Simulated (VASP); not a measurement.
The system is Al5As.

```xyz
6
Lattice="0.0000 3.6353 3.6353 3.6353 0.0000 3.6353 3.6353 3.6353 0.0000" Properties=species:S:1:pos:R:3 pbc="T T T"
Al    4.5365    2.7341    4.5365
Al    2.7341    2.7341    2.7341
Al    5.4530    5.4530    5.4530
Al    2.7341    4.5365    4.5365
Al    4.5365    4.5365    2.7341
As    0.0000    0.0000    0.0000
```

The cell was generated, and may not be a known phase.

| Item | Value |
| --- | --- |
| Program | VASP 6.6.1 |
| Task | relaxation of cell and atoms |
| Functional | PBE |
| Potentials or basis | VASP PAW PBE potentials, release 64 (Al, As) |
| Cutoff | 500 eV |
| k mesh | 4 × 4 × 4 |
| Occupations | gaussian, width 0.2 eV |
| Spin | no spin polarisation |

At the start: pressure 8.9 GPa; volume 16.01 Å³/atom.

Question: Where does the relaxation end?

Answer: Over 3 steps the energy falls by 45.6 meV/atom and the volume is 17.83 Å³/atom (+11.3 %); space group F-43m (No. 216, to 0.1 Å) before and after.

Step by step:
| step | energy change (eV) | largest force (eV/Å) | pressure (GPa) | volume (Å³) |
| --- | --- | --- | --- | --- |
| 1 | 0.0000 | 0.0622 | 8.87 | 96.09 |
| 2 | -0.2669 | 0.0112 | -1.08 | 108.96 |
| 3 | -0.2736 | 0.0080 | 0.04 | 106.97 |

Final structure:
```cif
data_structure
_symmetry_space_group_name_H-M 'P 1'
_symmetry_Int_Tables_number 1
_cell_length_a 5.3284
_cell_length_b 5.3284
_cell_length_c 5.3284
_cell_angle_alpha 60.000
_cell_angle_beta 60.000
_cell_angle_gamma 60.000
_cell_volume 106.97
loop_
_atom_site_label
_atom_site_type_symbol
_atom_site_fract_x
_atom_site_fract_y
_atom_site_fract_z
_atom_site_occupancy
Al1 Al 0.37584 0.87247 0.37584 1
Al2 Al 0.37584 0.37584 0.37584 1
Al3 Al 0.75000 0.75000 0.75000 1
Al4 Al 0.87247 0.37584 0.37584 1
Al5 Al 0.37584 0.37584 0.87247 1
As1 As 0.00000 0.00000 0.00000 1
```

Caveat: the k points lie up to 0.36 Å⁻¹ apart in the final cell; the highest band isn't always empty, so the run may have too few bands.

Timing: the PBE cell relaxation behind this (6 atoms in its input) took 34 s on one MPI rank of Intel Xeon 8481C. Command: `mpirun -np 1 vasp_std > vasp.out`. The host was shared, so the time is rough.

A second look at the settings:

The output of the VASP run above holds a warning:

```
Your highest band is occupied at some k-points! Unless you are
performing a calculation for an insulator or semiconductor, without
unoccupied bands, you have included TOO FEW BANDS!! Please increase
the parameter NBANDS in file INCAR to ensure that the highest band
is unoccupied at all k-points. It is always recommended to include
a few unoccupied bands to accelerate the convergence of
molecular-dynamics runs (even for insulators or semiconductors),
since the presence of unoccupied bands improves wavefunction
prediction and helps to suppress 'band-crossings'.
```

With 14 bands the highest one wasn't always empty. A run without an empty band can't tell whether further states should be occupied, and if they should, its results are off.

So the calculation was run again with this line in the INCAR, all else as before:

```
NBANDS = 20
```

The warning no longer appears.

|  | first run | second run |
| --- | --- | --- |
| energy per atom, σ → 0 (eV) | -3.6389 | -3.6413 |
| relaxed volume per atom (Å³) | 17.83 | 17.80 |
| relaxed length of the first cell vector (Å) | 5.328 | 5.326 |

With the change the energy per atom falls by 0.0024 eV. As far as this setting goes, the second run's values are the better ones. But the second run ends far from its input cell, whose plane waves it kept, so it should be relaxed again from there. The other settings and the input cell are as before, and weren't tested.

Both runs used VASP 6.6.1, the later one in a build with local bug fixes that don't change this comparison. The second took 46 s on one core of an Intel Xeon Platinum 8375C, on a shared host.
